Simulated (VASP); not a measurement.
Input of a VASP 6.6.1 run:

POSCAR

```
TiO2
1.0
    4.5940000000      0.0000000000      0.0000000000
    0.0000000000      4.5940000000      0.0000000000
    0.0000000000      0.0000000000      2.9590000000
Ti O
2 4
Direct
    0.0000000000      0.0000000000      0.0000000000
    0.5000000000      0.5000000000      0.5000000000
    0.3048000000      0.3048000000      0.0000000000
    0.6952000000      0.6952000000      0.0000000000
    0.8048000000      0.1952000000      0.5000000000
    0.1952000000      0.8048000000      0.5000000000
```

File INCAR.step1:

```
ALGO = Normal
EDIFF = 1E-8
ENCUT = 500
GGA = PE
ISMEAR = 0
LASPH = True
LCHARG = False
LREAL = False
LWAVE = True
NELM = 100
PREC = Accurate
SIGMA = 0.01
```

File INCAR.step2:

```
ALGO = Exact
EDIFF = 1E-8
ENCUT = 500
GGA = PE
ISMEAR = 0
ISTART = 1
LASPH = True
LCHARG = False
LOPTICS = True
LREAL = False
LWAVE = True
NBANDS = 210
NELM = 1
PREC = Accurate
SIGMA = 0.01
```

INCAR.step3

```
ALGO = EVGW0
EDIFF = 1E-8
ENCUT = 500
ENCUTGW = 100.0
GGA = PE
ISMEAR = 0
ISTART = 1
LASPH = True
LCHARG = False
LREAL = False
LWAVE = False
NBANDS = 210
NBANDSGW = 32
NELMGW = 1
NOMEGA = 48
PREC = Accurate
PRECFOCK = Fast
SIGMA = 0.01
```

KPOINTS

```
k-points
0
Gamma
  2 2 2
```

Potentials or basis: VASP PAW PBE potentials, release 64 (Ti_sv_GW, O_GW).

Command:

```console
$ cat potpaw_PBE.64/Ti_sv_GW/POTCAR potpaw_PBE.64/O_GW/POTCAR > POTCAR
$ cp INCAR.step1 INCAR
$ mpirun -np 1 vasp_std > vasp.out
$ cp INCAR.step2 INCAR
$ mpirun -np 1 vasp_std > vasp.out
$ cp INCAR.step3 INCAR
$ mpirun -np 1 vasp_std > vasp.out
```

Predict the quasiparticle gap.

3.11 eV.

Estimate the least direct quasiparticle gap.

3.20 eV.

Estimate the band gap on the k mesh, mean-field level.

1.69 eV, direct.

Caveat: the k points lie up to 1.06 Å⁻¹ apart; screening cutoff and mesh are small and nothing is extrapolated, so the quasiparticle values aren't converged. A k mesh can miss the band edges.

Run time: the VASP run behind this (6 atoms in its input) needed 4.3 min (wall time) on one MPI rank of Intel Xeon Platinum 8488C (Sapphire Rapids). The host was shared with other jobs.

Refining the calculation:

The output of the VASP run above holds a warning:

```
Automatic setting of frequency mesh for GW failed. Frequency mesh
properly not suitable for determining QP energies. Consider
increasing number of kpoints.
```

The frequency grid, with NOMEGA = 48 and OMEGAMAX left to VASP, is too coarse for a Kohn–Sham gap of 1.69 eV. The warning speaks of k-points, but it appears when OMEGAMAX/NOMEGA is more than about half the Kohn–Sham gap, and a denser frequency grid ends it on the same k mesh.

The run was repeated with these lines in the INCAR, all else as before:

```
NOMEGA = 96
OMEGAMAX = 30
```

The warning no longer appears. A third run, with NOMEGA = 192, tests whether that is enough.

|  | first run | second run | third run |
| --- | --- | --- | --- |
| quasiparticle gap (eV) | 3.11 | 2.89 | 2.87 |
| least direct quasiparticle gap (eV) | 3.20 | 2.97 | 2.96 |

The coarse grid made the gap 0.22 eV wider than the second run's. Refining further moves it by only 0.02 eV, so about 2.87 eV is the value to keep from these settings. The k mesh, the bands and the response cutoff are unchanged, so this says nothing about their convergence.

All runs used VASP 6.6.1, the later ones in a build with local bug fixes that don't change this comparison. The second took 131 s on one core of an Intel Xeon 6975P-C, on a shared host.
